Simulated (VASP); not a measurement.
# MgS (Fm-3m) in VASP: notebook, part 2 of 2

VASP 6.6.1.

### 3 Relaxation of cell and atoms, LDA, target pressure 15 GPa, at which the enthalpy is minimised

INCAR reads:

```
PREC = Accurate ; ENCUT = 600
EDIFF = 1E-6 ; ISMEAR = 0
SIGMA = 0.01 ; LREAL = F
LASPH = T ; NELM = 60
ALGO = Normal ; ISIF = 3
LWAVE = F ; LCHARG = F
GGA = CA ; IBRION = 2
NSW = 100 ; EDIFFG = -0.002
PSTRESS = 150.0
```

KPOINTS reads:

```
Automatic mesh
0
Gamma
  8 8 8
```

POSCAR reads:

```
MgS
1.0
    0.0000000000      2.5641819422      2.5641819422
    2.5641819422      0.0000000000      2.5641819422
    2.5641819422      2.5641819422      0.0000000000
Mg S
1 1
Direct
    0.0000000000      0.0000000000      0.0000000000
    0.5000000000      0.5000000000      0.5000000000
```

Potentials or basis: VASP PAW LDA potentials, release 64 (Mg, S).

Launch:

```
$ cat potpaw_LDA.64/Mg/POTCAR potpaw_LDA.64/S/POTCAR > POTCAR
$ mpirun -np 1 vasp_std > vasp.out
```

OUTCAR:

```text
PREC = Accurate
   ENCUT = 600
   EDIFF = 1E-6
   ISMEAR = 0
   LREAL = F
   LASPH = T
   NELM = 60
   ISIF = 3
   GGA = CA
   IBRION = 2
   NSW = 100
   EDIFFG = -0.002
   PSTRESS = 150.0

 ion  position               nearest neighbor table
   1  0.000  0.000  0.000-   2 2.56   2 2.56   2 2.56   2 2.56   2 2.56   2 2.56
   2  0.500  0.500  0.500-   1 2.56   1 2.56   1 2.56   1 2.56   1 2.56   1 2.56

  LATTYP: Found a face centered cubic cell.
 ALAT       =     5.1283638844

  Lattice vectors:

 A1 = (   0.0000000000,   2.5641819422,   2.5641819422)
 A2 = (   2.5641819422,   0.0000000000,   2.5641819422)
 A3 = (   2.5641819422,   2.5641819422,   0.0000000000)

Analysis of symmetry for initial positions (statically):
=====================================================================
 Subroutine PRICEL returns:
 Original cell was already a primitive cell.

 Routine SETGRP: Setting up the symmetry group for a
 face centered cubic supercell.

 Subroutine GETGRP returns: Found 48 space group operations
 (whereof 48 operations were pure point group operations)
[... 169 lines left out ...]

  FORCE on cell =-STRESS in cart. coord.  units (eV):
  Direction    XX          YY          ZZ          XY          YZ          ZX
  --------------------------------------------------------------------------------------
  -------------------------------------------------------------------------------------
  Total       -0.1116099     -0.1116099     -0.1116099     -0.0000000      0.0000000     -0.0000000
  in kB       -5.3031856     -5.3031856     -5.3031856     -0.0000000      0.0000000     -0.0000000
  external PRESSURE =    -155.3031856 kB  Pullay stress =     150.0000000 kB
[... 177 lines left out ...]
--------------------------------------- Ionic step        6  -------------------------------------------

 number of electron       8.0000001 magnetization

 Free energy of the ion-electron system (eV)
  ---------------------------------------------------
  ext. energy  EPLUGINS =         0.00000000
  ---------------------------------------------------
  free energy    TOTEN  =        -9.41766456 eV

  energy without entropy =       -9.41766456  energy(sigma->0) =       -9.41766456

 E-fermi :   5.4693     XC(G=0): -10.7640

 val. band max:        5.4102397899   @ k =   0.0000   0.0000   0.0000
 cond. band min:       8.3421175075   @ k =   0.5000   0.5000   0.0000
 fundamental gap:      2.9318777175
 Fermi energy:         5.4693055158

 k-point     1 :       0.0000    0.0000    0.0000
  band No.  band energies     occupation
      1      -8.4231      2.00000
      2       5.4102      2.00000
      3       5.4102      2.00000
      4       5.4102      2.00000
      5      10.5246      0.00000
      6      13.0501      0.00000
      7      13.0501      0.00000
      8      13.0501      0.00000
[... 243 lines left out ...]
 k-point    24 :      -0.3750    0.2500    0.1250
  band No.  band energies     occupation
      1      -6.2730      2.00000
      2       0.0369      2.00000
      3       2.6226      2.00000
      4       3.8597      2.00000
      5      11.1761      0.00000
      6      11.7103      0.00000
      7      14.2442      0.00000
      8      15.5558      0.00000

 [... further k-points ...]
[... 5 lines left out ...]
  --------------------------------------------------------------------------------------
  -------------------------------------------------------------------------------------
  Total        2.7444472      2.7444472      2.7444472     -0.0000000      0.0000000      0.0000000
  in kB      149.9872045    149.9872045    149.9872045     -0.0000000      0.0000000      0.0000000
  external PRESSURE =      -0.0127955 kB  Pullay stress =     150.0000000 kB
[... 21 lines left out ...]
  energy  without entropy=       -9.4176645568  energy(sigma->0) =       -9.41766456

  enthalpy is  TOTEN    =        -6.6729831994 eV   P V=        2.7446813573

 reached required accuracy - stopping structural energy minimisation
```

OSZICAR:

```text
N       E                     dE             d eps       ncg     rms          rms(c)
DAV:   1     0.221944362848E+02    0.22194E+02   -0.42405E+03   472   0.946E+02
DAV:   2    -0.905097301599E+01   -0.31245E+02   -0.30341E+02   616   0.110E+02
DAV:   3    -0.100124872918E+02   -0.96151E+00   -0.96151E+00   584   0.258E+01
DAV:   4    -0.100163962003E+02   -0.39089E-02   -0.39089E-02   720   0.181E+00
[... 41 lines left out ...]
       N       E                     dE             d eps       ncg     rms          rms(c)
DAV:   1    -0.941767575666E+01    0.17885E-02   -0.24090E-04   576   0.106E-01    0.279E-02
DAV:   2    -0.941766584982E+01    0.99068E-05   -0.27011E-05   464   0.298E-02    0.936E-03
DAV:   3    -0.941766457866E+01    0.12712E-05   -0.61224E-06   488   0.144E-02    0.676E-03
DAV:   4    -0.941766455677E+01    0.21890E-07   -0.43061E-08   240   0.194E-03
   6 F= -.66729832E+01 E0= -.66729832E+01  d E =-.115371E-04
```

Run time: 30 s. Hardware: 1 thread of AMD EPYC 7R43 (Zen 3), shared host; peak memory 0.13 GiB.

Results:

```yaml
Free_energy: -9.4177 eV
Relaxed_volume: 14.66 Å³/atom
Relaxed_cell: a = 3.461 Å, b = 3.461 Å, c = 3.461 Å, α = 60.00°, β = 60.00°, γ = 60.00°
Space_group_after_relaxing_to_0.05_Å: Fm-3m (No. 225)
Energy_change_on_relaxing_the_enthalpy_is_what_falls: +87.4 meV/atom
Ionic_steps: 6
Pressure_after_relaxing: 15.0 GPa
Band_gap_on_the_k_mesh: 2.93 eV, indirect (least direct gap 5.10 eV)
```

Step by step:
```tsv
step	energy change (eV)	largest force (eV/Å)	pressure (GPa)	volume (Å³)
1	0.0000	0.0000	-0.53	33.72
2	0.6093	0.0000	33.51	26.36
3	0.1698	0.0000	14.74	29.37
4	0.1775	0.0000	15.13	29.29
5	0.1730	0.0000	14.91	29.34
6	0.1748	0.0000	15.00	29.32
```

Final structure:
```
Mg S
1.0
     0.00000    2.44734    2.44734
     2.44734    0.00000    2.44734
     2.44734    2.44734    0.00000
Mg S
1 1
Direct
  0.00000 0.00000 0.00000
  0.50000 0.50000 0.50000
```

Caveat: the cell is relaxed towards a set pressure, so the enthalpy falls and the energy may rise. A k mesh can miss the band edges.

### 4 Single point, LDA

This run uses another cell than the first one, of 16.48 Å³/atom, 0.978 times its volume.

INCAR reads:

```
ALGO = Normal ; EDIFF = 1E-6
ENCUT = 600 ; GGA = CA
GGA_COMPAT = F ; ISIF = 2
ISMEAR = 0 ; LASPH = T
LCHARG = T ; LELF = T
LREAL = F ; LVHAR = T
LWAVE = F ; NBANDS = 15
NELM = 120 ; PREC = Accurate
SIGMA = 0.01
```

KPOINTS reads:

```
k-points
0
Gamma
  8 8 8
```

POSCAR reads:

```
MgS
1.0
    0.0000000000      2.5449609037      2.5449609037
    2.5449609037      0.0000000000      2.5449609037
    2.5449609037      2.5449609037      0.0000000000
Mg S
1 1
Direct
    0.0000000000      0.0000000000      0.0000000000
    0.5000000000      0.5000000000      0.5000000000
```

Potentials or basis: VASP PAW LDA potentials, release 64 (Mg_sv, S).

Launch:

```
$ cat potpaw_LDA.64/Mg_sv/POTCAR potpaw_LDA.64/S/POTCAR > POTCAR
$ mpirun -np 1 vasp_std > vasp.out
```

Wall time 8.4 s (1 thread of Intel Xeon 6975P-C (Granite Rapids), shared host); peak memory 0.15 GiB.

It converged, with:

```
Free energy            : -9.5025 eV
Pressure               : 2.0 GPa
Band gap on the k mesh : 2.73 eV, indirect (least direct gap 4.06 eV)
```

Levels at points of the mesh, in eV from the valence-band top:
```
           k point  band 4  band 5  band 6  band 7  band 8  band 9  band 10  band 11  band 12  band 13
(0.00, 0.00, 0.00)  -41.24  -13.03    0.00    0.00    0.00    4.06     7.78     7.78     7.78    10.33
(0.50, 0.00, 0.00)  -41.24  -11.51   -5.26   -0.68   -0.68    4.47     6.82     6.82    10.62    12.33
(0.50, 0.50, 0.00)  -41.24  -11.09   -4.60   -1.86   -1.86    2.73     4.03    12.45    12.94    13.79
```

Caveat: the cutoff is under 1.25 times the usual one of these potentials, so pressure, stress and relaxed cells hold a basis-set (Pulay) error. A k mesh can miss the band edges.

### 5 Single point, LDA

This run uses another cell than the first one, of 16.67 Å³/atom, 0.989 times its volume.

INCAR reads:

```
PREC = Accurate
ENCUT = 600
EDIFF = 1E-6
ISMEAR = 0
SIGMA = 0.01
LREAL = False
LASPH = True
NELM = 120
ALGO = Normal
ISIF = 2
LWAVE = False
LCHARG = True
GGA = CA
LELF = True
LVHAR = True
NBANDS = 15
GGA_COMPAT = False
```

KPOINTS reads:

```
Automatic mesh
0
Gamma
  8 8 8
```

POSCAR reads:

```
MgS
1.0
    0.0000000000      2.5545658665      2.5545658665
    2.5545658665      0.0000000000      2.5545658665
    2.5545658665      2.5545658665      0.0000000000
Mg S
1 1
Direct
    0.0000000000      0.0000000000      0.0000000000
    0.5000000000      0.5000000000      0.5000000000
```

Potentials or basis: VASP PAW LDA potentials, release 64 (Mg_sv, S).

Launch:

```
$ cat potpaw_LDA.64/Mg_sv/POTCAR potpaw_LDA.64/S/POTCAR > POTCAR
$ mpirun -np 1 vasp_std > vasp.out
```

OUTCAR:

```text
PREC = Accurate
   ENCUT = 600
   EDIFF = 1E-6
   ISMEAR = 0
   LREAL = False
   LASPH = True
   NELM = 120
   ISIF = 2
   GGA = CA

 ion  position               nearest neighbor table
   1  0.000  0.000  0.000-
   2  0.500  0.500  0.500-

  LATTYP: Found a face centered cubic cell.
 ALAT       =     5.1091317330

  Lattice vectors:

 A1 = (   0.0000000000,   2.5545658665,   2.5545658665)
 A2 = (   2.5545658665,   0.0000000000,   2.5545658665)
 A3 = (   2.5545658665,   2.5545658665,   0.0000000000)

[... 605 lines left out ...]
      8       2.6569      2.00000
      9       9.4696      0.00000
     10       9.9956      0.00000
     11      12.3683      0.00000
     12      13.4868      0.00000
     13      16.2728      0.00000
     14      17.4728      0.00000
     15      19.6493      0.00000

 [... further k-points ...]
[... 5 lines left out ...]
  --------------------------------------------------------------------------------------
  -------------------------------------------------------------------------------------
  Total        0.2116465      0.2116465      0.2116465      0.0000000      0.0000000     -0.0000000
  in kB       10.1704525     10.1704525     10.1704525      0.0000000      0.0000000     -0.0000000
  external PRESSURE =      10.1704525 kB  Pullay stress =       0.0000000 kB

 VOLUME and BASIS-vectors are now :
 -----------------------------------------------------------------------------
  energy-cutoff  :      600.00
  volume of cell :       33.34
      direct lattice vectors                 reciprocal lattice vectors
     0.000000000  2.554565866  2.554565866    -0.195727973  0.195727973  0.195727973
     2.554565866  0.000000000  2.554565866     0.195727973 -0.195727973  0.195727973
     2.554565866  2.554565866  0.000000000     0.195727973  0.195727973 -0.195727973

 POSITION                                       TOTAL-FORCE (eV/Angst)
 -----------------------------------------------------------------------------------
      0.00000      0.00000      0.00000        -0.000000     -0.000000     -0.000000
      2.55457      2.55457      2.55457         0.000000      0.000000      0.000000
 -----------------------------------------------------------------------------------
    total drift:                               -0.000000      0.000000      0.000000

  FREE ENERGIE OF THE ION-ELECTRON SYSTEM (eV)
  ---------------------------------------------------
  free  energy   TOTEN  =        -9.5066145016 eV

  energy  without entropy=       -9.5066145016  energy(sigma->0) =       -9.50661450
```

Wall time 8.9 s (1 thread of AMD EPYC 9R45 (Zen 5), shared host); peak memory 0.12 GiB.

Results:

```
Free energy            : -9.5066 eV
Pressure               : 1.0 GPa
Band gap on the k mesh : 2.71 eV, indirect (least direct gap 3.96 eV)
```

Caveat: the cutoff is under 1.25 times the usual one of these potentials, so pressure, stress and relaxed cells hold a basis-set (Pulay) error. As with any semilocal functional, this LDA gap is likely too small.

### 6 Overview

| task | potentials or basis | cell | second run | gap on the mesh (eV) | pressure (GPa) |
| --- | --- | --- | --- | --- | --- |
| relaxation of cell and atoms | VASP PAW LDA potentials, release 64 (Mg, S) | relaxed to 10 GPa from a = 3.626 Å, angles 60.0°, 2 atoms | - | 2.86 | 10.0 |
| relaxation of cell and atoms | VASP PAW LDA potentials, release 64 (Mg, S) | relaxed to 15 GPa from a = 3.626 Å, angles 60.0°, 2 atoms | - | 2.93 | 15.0 |
| single point | VASP PAW LDA potentials, release 64 (Mg_sv, S) | a = 3.599 Å, angles 60.0°, 2 atoms | valence_matched | 2.73 | 2.0 |
| single point | VASP PAW LDA potentials, release 64 (Mg_sv, S) | a = 3.613 Å, angles 60.0°, 2 atoms | valence_matched | 2.71 | 1.0 |

Alike in all rows: level LDA; no spin polarisation; k mesh 8 × 8 × 8; cutoff (eV) 600; smearing gaussian 0.01 eV.

Caveats: the cell is relaxed towards a set pressure, so the enthalpy falls and the energy may rise (some runs); the cutoff is under 1.25 times the usual one of these potentials, so pressure, stress and relaxed cells hold a basis-set (Pulay) error (some runs).

Total energies depend on the potentials used, so only differences within one code and one set of settings carry meaning.

Refining the calculation:

There is a fault in the input of some of the VASP runs behind these results. With these potentials the plane-wave cutoff is too low for an accurate stress. An incomplete basis shows most in the stress, where it acts as a false pressure (Pulay stress), and so also in a relaxed cell. The usual choice for stresses is about 1.3 times the largest ENMAX.

Each run in the table below was done again with the change shown and all else as before. No other runs are compared here.

| run | change | quantity | first run | second run |
| --- | --- | --- | --- | --- |
| MgS, LDA, 8×8×8 mesh, Mg_sv, input cell of 16.48 Å³ per atom | ENCUT 600 → 650 | pressure (GPa) | 2.04 | 1.88 |
| MgS, LDA, 8×8×8 mesh, Mg_sv, input cell of 16.67 Å³ per atom | ENCUT 600 → 650 | pressure (GPa) | 1.02 | 0.87 |

The changes in the table are small in absolute terms, which could only be known by checking.

All runs used VASP 6.6.1, the later ones in a build with local bug fixes that don't change this comparison. The second runs took 5.9 s to 6.9 s each on one core of an Intel Xeon, on a shared host.
